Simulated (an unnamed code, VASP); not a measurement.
# AlAu (Al-Au stack, (111) layers) in two plane-wave programs

Aim: how closely do two programs agree when they are given the same cell, functional and k mesh? Of the first pair: The structure shown is the start of the unnamed-code relaxation below; VASP solves that cell, so the two are compared at the walk's first step.

Main program and level: unnamed code; plane waves, with VASP 6.6.1 beside it; PBEsol.

### Step 1. Set-up

The cell holds 2 atoms: 1 Al and 1 Au. Cell: a = 2.885 Å, b = 2.885 Å, c = 28.511 Å, α = 90.0°, β = 90.0°, γ = 120.0°. It derives from AlAu. Vacuum lies along c. The height across the vacuum is the one that the program set for its solve, not the one typed.

### Step 2. The unnamed code: relaxation, PBEsol

The unnamed code runs on its PAW soft_1 files.

The two programs are compared at the cell with which this relaxation starts, whose forces are those of its first step.

File input.yaml:

```yaml
crystal:
  lattice:
    - [2.885, 0.0, 0.0]
    - [-1.4425, 2.49848, 0.0]
    - [0.0, 0.0, 13.35559]
  atoms:
    - { symbol: Al, position: [0.0, 0.0, 0.41181261] }
    - { symbol: Au, position: [0.33333333, 0.66666667, 0.58818739] }
  periodic: [true, true, false]
kpoints:
  mp_grid: { grid: [9, 9, 1] }
hamiltonian:
  xc: pbesol
  pseudopotentials: { kind: paw, paw: { folder: soft_1 }, xc_functional: pbe }
scf:
  occupations: { method: gaussian, width: 0.1 }
output:
  forces: true
  stress: true
  eigenvalues: true
relax:
  adjacent_minimum: "off"
  f_tol: 0.05
  max_steps: 80
  cell: { stress_2d_tol: 0.02 }
```

Launch:

```bash
dft run input.yaml --threads 4 --pin off --max-ram 12288MiB --backend cpu --events-out ev --progress --plain --runs-dir out
```

Some long numbers in the logs are rounded to 6 decimals here.

What it wrote:

```text
Warning: crystal.periodic: the lattice vector that does not repeat stood 0.000° off the slab's normal, 13.356 Å along it as the deck builds it. The run solves the slab on a vector along the normal, 28.511 Å long, with every atom where it was (on the deck's vector they left 11.00 Å outside them, and the widest stretch free of ions among them is 2.36 Å). A fractional position that the run reports is one of the run's ce [...]
The last accepted step is kept in <dir> (removed where the run ends without a failure and the disk answers)
crystal.periodic: the lattice vector that does not repeat stood 0.000° off the slab's normal, 13.356 Å along it as the deck builds it. The run solves the slab on a vector along the normal, 28.511 Å long, with every atom where it was (on the deck's vector they left 11.00 Å outside them, and the widest stretch free of ions among them is 2.36 Å). A fractional position that the run reports is one of the run's cell, which [...]
Engine: dft, aarch64-unknown-linux-gnu
Pseudopotentials: kind: paw
Pseudopotential: Al, paw, valence charge 3, recommended cutoff 420 eV (normal), soft_1/Al.paw
Pseudopotential: Au, paw, valence charge 19, recommended cutoff 420 eV (normal), soft_1/Au.paw
Functional definition: PBEsol
  exchange = pbesol_x
  correlation = pbesol_c
Crystal: 2 atoms, lattice volume = 205.512 Å³
Basis set: ecut = 420 eV, 4019 PW (Γ), exchange–correlation on 40×40×384 points (8 copies of the dense FFT grid, shifted against one another)
Bands: 15, of which v1, the nominal top of the filled ones, is band 11 counted from 1 (10 counted from 0)
Symmetry: 6 space group operations
Space group: P3m1 (ITA 156), of the structure as read, at distance tolerance 5.9e-5 Å
k-points: 12 of 81 (time reversal used)
Non-local potential: Al, projectors of the file, l = 0: 2, l = 1: 2, l = 2: 1
Non-local potential: Au, projectors of the file, l = 0: 3, l = 1: 2, l = 2: 2, l = 3: 1
PAW form: soft (Blöchl's): semilocal exchange-correlation on the pseudo side does not see the compensation charge
PAW frozen core: Al, regenerated for the run's functional, and the local potential with it (the file was generated under x = pbe(κ = 0.804, μ = 0.219515), c = pbe(β = 0.066725))
PAW frozen core: Au, regenerated for the run's functional, and the local potential with it (the file was generated under x = pbe(κ = 0.804, μ = 0.219515), c = pbe(β = 0.066725))
PAW one-centre angular grid: Al, 110 points (default); XC on 64 Gauss nodes
PAW one-centre angular grid: Au, 590 points (default); XC on 64 Gauss nodes
Initial density: superposition of atomic densities (neutral atoms: chi_scale 0, normalization atom)
Initial wavefunctions: pseudopotential atomic-orbital guess
Functional: x = pbesol(κ = 0.804, μ = 0.123457), c = pbesol(β = 0.046)
SCF iter   1: F=—  HF=-13533.512351 eV  |F-HF|=—  |Δ(HF+E_count)|=         —  Δρ=3.23e-2  dr2=6.05e0  ethr=3.10e-3  ⟨swp⟩=12.9  Hψ=1772  notcnv=0
[...]
SCF 3 converged in 10 iterations: F = -13532.906736 eV  dr2 = 1.32e-9
relax step   3: F+E_penalty+E_count = -13532.90673624 eV  Δ(F+E_penalty+E_count) = -8.969e-2 eV  max|allowed force component| = 1.829e-1 eV/Å  Δτ_max = 0.1024 Å  P = -1.297 N/m  Ω = 195.686 Å³  energy of the carried Pulay correction = +3.736e-4 eV  fix = [c, alpha, beta]  reactions: c -0.000 N/m  (10 SCF iters, dr2 threshold 2.00e-7 eV, accepted)
[...]
relax step   4: F+E_penalty+E_count = -13532.91288919 eV  Δ(F+E_penalty+E_count) = -6.153e-3 eV  max|allowed force component| = 4.559e-2 eV/Å  Δτ_max = 0.0137 Å  P = -0.263 N/m  Ω = 193.988 Å³  energy of the carried Pulay correction = +4.401e-4 eV  fix = [c, alpha, beta]  reactions: c -0.000 N/m  (7 SCF iters, dr2 threshold 2.00e-7 eV, accepted)
[...]
relax step   5: F+E_penalty+E_count = -13532.91321949 eV  Δ(F+E_penalty+E_count) = -3.303e-4 eV  max|allowed force component| = 1.330e-3 eV/Å  Δτ_max = 0.0045 Å  P = +0.002 N/m  Ω = 193.625 Å³  energy of the carried Pulay correction = +4.544e-4 eV  fix = [c, alpha, beta]  reactions: c +0.000 N/m  (6 SCF iters, dr2 threshold 1.14e-7 eV, accepted)
[...]
relax step   6: F+E_penalty+E_count = -13532.91278655 eV  Δ(F+E_penalty+E_count) = +4.329e-4 eV  max|allowed force component| = 1.327e-3 eV/Å  Δτ_max = 0.0000 Å  P = -0.000 N/m  Ω = 193.625 Å³  fix = [c, alpha, beta]  reactions: c -0.000 N/m  stress off target by 2.09e-4 N/m on what of the cell is left free  SCF on the basis re-selected at this cell (its energy is not comparable with the rows above)  (9 SCF iters)
basis re-selected at this cell: Δ(F+E_penalty+E_count) = +4.329e-4 eV, ΔP = -0.002 N/m vs the last step (what re-selecting the basis moved, of the pressure what is left beyond the Pulay correction that the steps carried, after the strain that the cell walked since its last selection, with what the two solves' SCF thresholds leave and, on support functions, any second-order correction that the steps lacked; it is no m [...]
SCF converged after 9 iterations
Free energy (F): -13532.912787 eV
Harris-Foulkes:  -13532.912787 eV  (|F-HF|=2.55e-11)
Internal energy: -13532.902694 eV  (E = F + TS)
E sigma→0 (E₀):  -13532.907740 eV
Entropy (-TS):   -0.010092 eV (-5.046 meV/atom)
Fermi energy:    -4.360988 eV
--- Per-component energies (eV) ---
  E_band       = -715.789214
  E_kinetic    = 599.783508
  E_local      = -41731.276880  (includes V_loc(G=0)·N_el)
  E_nonlocal   = 110.546867
  E_hartree    = 20497.967787
  E_xc         = -250.848437
  E_vxc        = -289.514739  (∫ρ·V_xc dr)
  E_paw        = -10046.657464  (= ΣΔE_a)
  E_vpaw       = -401.265127  (= ΣTr[D̂ρ^β])
  E_aug_tail   = 0.001559  (compensation charges beyond the density's cutoff)
  E_ewald      = 17287.251700
  E_core_change = 0.328666  (= ΣΔE_core)
  E_smearing   = -0.010092  (= −TS)
  E_closure    = 0.000000  (closes the sum)
  Σ components = -13532.912787   (vs F -13532.912787, Δ=0.00e0)
--- Forces (eV/Å), atoms counted from 1 ---
  atom   1  Al    -0.00000000    -0.00000000     0.00132751
  atom   2  Au     0.00000000     0.00000000    -0.00132742
  max |Σ_I F_I| component: 8.89e-8 eV/Å
--- 2D stress c σ (N/m, compression-positive) ---
       -0.000209      -0.000000      -0.000000
       -0.000000      -0.000209       0.000000
       -0.000000       0.000000      -0.000000
  P = ½ c Tr σ = -0.0002 N/m
--- Band table (eV; the first three rows and the last of 12) ---
  k-point 0: bands = [... 7 lower, -9.2261, -8.7639, -7.5499, -7.5499, -5.6905, -1.4759 (-1.4763°), -0.1571, 0.3469]
  k-point 1: bands = [... 7 lower, -8.9471, -8.5976, -8.0914, -7.6190, -5.0379, -1.1329 (-1.1333°), 0.1467, 0.6698]
  k-point 2: bands = [... 7 lower, -8.8850, -8.1872, -8.0857, -7.7834, -3.7995, -0.2019 (-0.2022°), 0.9809, 1.4184]
  k-point 11: bands = [... 7 lower, -9.1455, -8.9690, -5.0561, -4.8456, -3.5041, -0.8962, 0.0285, 0.9299]
  ° read free of the cell's end (the report's vacuum.weakly_bound_levels)
--- Relaxed structure (5 steps of the walk, 5 accepted, 1 SCFs on fresh bases) ---
  F+E_penalty+E_count = -13532.91278655 eV   max|allowed force component| = 1.327e-3 eV/Å   (the final SCF, on the basis selected at the relaxed cell)
  cell:  # Å, volume = 193.6250 Å³
    - [2.800321, -6.2673591685221106e-18, 0]
    - [-1.400161, 2.425149, 0]
    - [0, 0, 28.511178]
  atoms:
    - { symbol: Al, position: [-5.08852218241229e-17, -2.312964641528915e-17, 0.195372] }
    - { symbol: Au, position: [0.333333, 0.666667, 0.273062] }
```

Run time: 8.7 s. Hardware: 4 threads of Arm Neoverse V2, shared host; peak memory 0.44 GiB.

In the SCF lines HF is the Harris–Foulkes energy and dr2 the Hartree energy of the density residual, in eV; the loop may stop once dr2 is under the threshold and the program's other checks hold. Hψ counts applications of the Hamiltonian.

### Step 3. VASP: single point, PBEsol, start cell, pair 1

The same cell, functional, mesh and smearing now go to VASP, with its own data sets.

Lines of VASP's logs that name or quote its potential files are left out.

File INCAR:

```
SYSTEM = AlAu
PREC = Accurate
ENCUT = 400
EDIFF = 1E-06
NELM = 120
ISMEAR = 0
SIGMA = 0.1
LREAL = .FALSE.
ALGO = Normal
GGA = PS
NBANDS = 13
LASPH = .TRUE.
LORBIT = 11
LWAVE = .FALSE.
LCHARG = .FALSE.
ISIF = 2
LDIPOL = .TRUE.
IDIPOL = 3
DIPOL = 0.5 0.5 0.234
LVHAR = .TRUE.
GGA_COMPAT = .FALSE.
NELMDL = -8
KPAR = 2
```

File POSCAR:

```
AlAu
1.0
    2.8849980000      0.0000000000      0.0000000000
   -1.4424990000      2.4984820000      0.0000000000
    0.0000000000      0.0000000000     28.5111780000
Al Au
1 1
Direct
    0.0000000000      0.0000000000      0.1929067961
    0.3333331999      0.6666663998      0.2755266724
```

File KPOINTS:

```
Automatic mesh
0
Gamma
9 9 1
0 0 0
```

The projector-augmented-wave data sets are Al and Au (PBE family, release 64).

Launch:

```bash
mpirun -np 2 vasp_std
```

What it wrote:

```text
[banner, memory and clock lines left out]
running    2 mpi-ranks, on    1 nodes
 distrk:  each k-point on    1 cores,    2 groups
 distr:  one band on    1 cores,    1 groups

 POSCAR found type information on POSCAR AlAu
 POSCAR found :  2 types and       2 ions
|                                                                             |
|               ----> ADVICE to this user running VASP <----                  |
|                                                                             |
|     You enforced a specific xc type in the INCAR file but a different       |
|     [... a line on the potential file left out ...]
|     I HOPE YOU KNOW WHAT YOU ARE DOING!                                     |
|                                                                             |

 LDA part: xc-table for (Slater+PW92), standard interpolation
 POSCAR, INCAR and KPOINTS ok, starting setup
 FFT: planning ... GRIDC
 FFT: planning ... GRID_SOFT
 FFT: planning ... GRID
 WAVECAR not read
 entering main loop
       N       E                     dE             d eps       ncg     rms          rms(c)
DAV:   1     0.770886472984E+02    0.77089E+02   -0.38393E+03   312   0.613E+02
DAV:   2    -0.363667041571E+01   -0.80725E+02   -0.72341E+02   514   0.123E+02
DAV:   3    -0.810175998228E+01   -0.44651E+01   -0.43824E+01   397   0.353E+01
DAV:   4    -0.815754545827E+01   -0.55785E-01   -0.55761E-01   365   0.468E+00
DAV:   5    -0.815935793646E+01   -0.18125E-02   -0.18123E-02   471   0.840E-01
DAV:   6    -0.815942313622E+01   -0.65200E-04   -0.65199E-04   441   0.135E-01
DAV:   7    -0.815942509264E+01   -0.19564E-05   -0.19562E-05   476   0.190E-02
DAV:   8    -0.815942517541E+01   -0.82777E-07   -0.83006E-07   321   0.391E-03    0.707E+00
DAV:   9    -0.784105306544E+01    0.31837E+00   -0.90959E+00   367   0.208E+01    0.661E+00
DAV:  10    -0.745831937096E+01    0.38273E+00   -0.15180E+00   382   0.731E+00    0.367E+00
DAV:  11    -0.742144027892E+01    0.36879E-01   -0.16118E-01   382   0.209E+00    0.689E-01
DAV:  12    -0.741879660845E+01    0.26437E-02   -0.14432E-02   388   0.882E-01    0.170E-01
DAV:  13    -0.741822501702E+01    0.57159E-03   -0.15061E-03   417   0.205E-01    0.510E-02
DAV:  14    -0.741811599771E+01    0.10902E-03   -0.28132E-04   375   0.965E-02    0.271E-02
[...]
DAV:  18    -0.741855101957E+01   -0.92028E-04   -0.10496E-05   382   0.178E-02    0.309E-03
DAV:  19    -0.741861171667E+01   -0.60697E-04   -0.56597E-06   347   0.816E-03    0.157E-03
DAV:  20    -0.741862765791E+01   -0.15941E-04   -0.10889E-06   337   0.336E-03    0.738E-04
DAV:  21    -0.741864051543E+01   -0.12858E-04   -0.77095E-07   302   0.242E-03    0.530E-04
DAV:  22    -0.741864977155E+01   -0.92561E-05   -0.32831E-07   304   0.142E-03    0.218E-04
DAV:  23    -0.741865375974E+01   -0.39882E-05   -0.10675E-07   314   0.108E-03    0.211E-04
DAV:  24    -0.741865602821E+01   -0.22685E-05   -0.57196E-08   283   0.738E-04    0.816E-05
DAV:  25    -0.741865679612E+01   -0.76791E-06   -0.15612E-08   281   0.324E-04
   1 F= -.74186568E+01 E0= -.74141659E+01  d E =-.898175E-02
```

OUTCAR, selected parts (step 3):

```text
ion  position               nearest neighbor table
   1  0.000  0.000  0.193-   2 2.88   2 2.88   2 2.88
   2  0.333  0.667  0.276-   1 2.88   1 2.88   1 2.88

  LATTYP: Found a hexagonal cell.
 ALAT       =     2.8849980000
 C/A-ratio  =     9.8825642167

 Subroutine GETGRP returns: Found  6 space group operations
 (whereof  6 operations were pure point group operations)

The static configuration has the point symmetry C_3v.

 Found     12 irreducible k-points:

   k-points           NKPTS =     12   k-points in BZ     NKDIM =     12   number of bands    NBANDS=     13

   dimension x,y,z NGX =    20 NGY =   20 NGZ =  192
   dimension x,y,z NGXF=    40 NGYF=   40 NGZF=  384

   ENCUT  =  400.0 eV  29.40 Ry    5.42 a.u.   4.70  4.70 46.49*2*pi/ulx,y,z

   NELECT =      14.0000    total number of electrons

 k-points in reciprocal lattice and weights: Automatic mesh
   0.00000000  0.00000000  0.00000000       0.012
   0.11111111  0.00000000  0.00000000       0.074
   0.22222222  0.00000000  0.00000000       0.074
   0.33333333  0.00000000  0.00000000       0.074
   0.44444444  0.00000000  0.00000000       0.074
   0.11111111  0.11111111  0.00000000       0.074
   0.22222222  0.11111111  0.00000000       0.148
   0.33333333  0.11111111  0.00000000       0.148
   0.44444444  0.11111111  0.00000000       0.074
   0.22222222  0.22222222  0.00000000       0.074
   0.33333333  0.22222222  0.00000000       0.148
   0.33333333  0.33333333  0.00000000       0.025

 dipolmoment           0.000000      0.000000      0.041434 electrons x Angstroem

 average (electrostatic) potential at core
       1 -83.0256       2 -75.6390

 E-fermi :  -2.3288

 k-point     1 :       0.0000    0.0000    0.0000
  band No.  band energies     occupation
    ...
      4      -6.5917      2.00000
      5      -6.3402      2.00000
      6      -5.1552      2.00000
      7      -5.1552      2.00000
      8      -3.3148      2.00000
      9       0.6232      0.00000
     10       1.7904      0.00000
     11       2.2758      0.00000
     12       2.6092      0.00000
     13       3.3112      0.00000

 k-point     2 :       0.1111    0.0000    0.0000
  band No.  band energies     occupation
    ...
      4      -6.3505      2.00000
      5      -6.1949      2.00000
      6      -5.5999      2.00000
      7      -5.2124      2.00000
      8      -2.7635      2.00000
      9       0.9552      0.00000
     10       2.0854      0.00000
     11       2.5607      0.00000
     12       2.9124      0.00000
     13       3.6186      0.00000

 k-point     3 :       0.2222    0.0000    0.0000
  band No.  band energies     occupation
    ...
      3      -6.8217      2.00000
      4      -6.2817      2.00000
      5      -5.7590      2.00000
      6      -5.6947      2.00000
      7      -5.3504      2.00000
      8      -1.6501      0.00000
      9       1.8492      0.00000
     10       2.8992      0.00000
     11       3.1628      0.00000
     12       3.4643      0.00000
    ...

  Total       -2.4975428     -2.4975436     -1.4751423      0.0000000     -0.0000000      0.0000000
  in kB      -19.4709262    -19.4709331    -11.5002581      0.0000000     -0.0000000      0.0000000
  external PRESSURE =     -16.8140392 kB  Pullay stress =       0.0000000 kB

  energy-cutoff  :      400.00
  volume of cell :      205.51
      direct lattice vectors                 reciprocal lattice vectors
     2.884998000  0.000000000  0.000000000     0.346620691  0.200121514  0.000000000
    -1.442499000  2.498482000  0.000000000     0.000000000  0.400243028  0.000000000
     0.000000000  0.000000000 28.511178000     0.000000000  0.000000000  0.035073963

 POSITION                                       TOTAL-FORCE (eV/Angst)
 -----------------------------------------------------------------------------------
      0.00000      0.00000      5.50000        -0.000000      0.000000      0.620796
     -0.00000      1.66565      7.85559         0.000000      0.000000     -0.620796
 -----------------------------------------------------------------------------------
    total drift:                                0.000000      0.000203      0.000055

  FREE ENERGIE OF THE ION-ELECTRON SYSTEM (eV)
  ---------------------------------------------------
  free  energy   TOTEN  =        -7.4186567961 eV

  energy  without entropy=       -7.4096750485  energy(sigma->0) =       -7.41416592

 vacuum level on the upper side and lower side of the slab         2.714         1.673

 total charge
# of ion       s       p       d       tot
------------------------------------------
    1        0.436   0.287   0.000   0.724
    2        0.598   0.297   8.713   9.608
--------------------------------------------------
tot          1.035   0.584   8.713  10.332

[... 3 further parts left out ...]
```

The run ends at a pressure of -1.68 GPa, with forces up to 0.62 eV/Å.

### Step 4. Comparison

Known differences besides the potentials themselves: the unnamed code cuts the interaction across the vacuum, VASP repeats the sheet with a dipole correction (LDIPOL); the data sets hold 22 valence electrons in the unnamed code (on its PAW soft_1 files) and 14 in VASP; the cutoff is 420 eV in the unnamed code and 400 eV in VASP; the unnamed code makes its cores anew for this functional, VASP keeps those of its PBE data sets. Total energies have different zeros and are not compared.

Forces (eV/Å; atoms numbered as in POSCAR):

```
atom       unnamed x, y, z          VASP x, y, z
 Al1   0.000, 0.000, 0.619   0.000, 0.000, 0.621
 Au2  0.000, 0.000, -0.619  0.000, 0.000, -0.621
```

The forces differ by 1.3 meV/Å r.m.s., which is 0.4 % of the r.m.s. force of 0.358 eV/Å (both taken over all components). Where the cell holds vacuum, a pressure given here is an average over it and none of the material.

### Step 5. The unnamed code: relaxation, PBEsol

This run makes the geometry at which the two programs are then compared.

The structure compared here is the end of the unnamed-code relaxation.

This is the run of step 2 again, met here at its other cell.

(Part 1 of 2 ends here.)

[Lines on the potential files, build, host, timing and source positions are cut from VASP's logs without a mark.]

[Logs are printed without paths, hosts, clocks, repeated set-up lines and the standing remarks that a program may print on its own settings, such as how far it seeks lower states.]

[Hosts, paths, dates, database ids (printed as entryN), source tags and the programs' standing remarks are cut or masked in the printed files.]
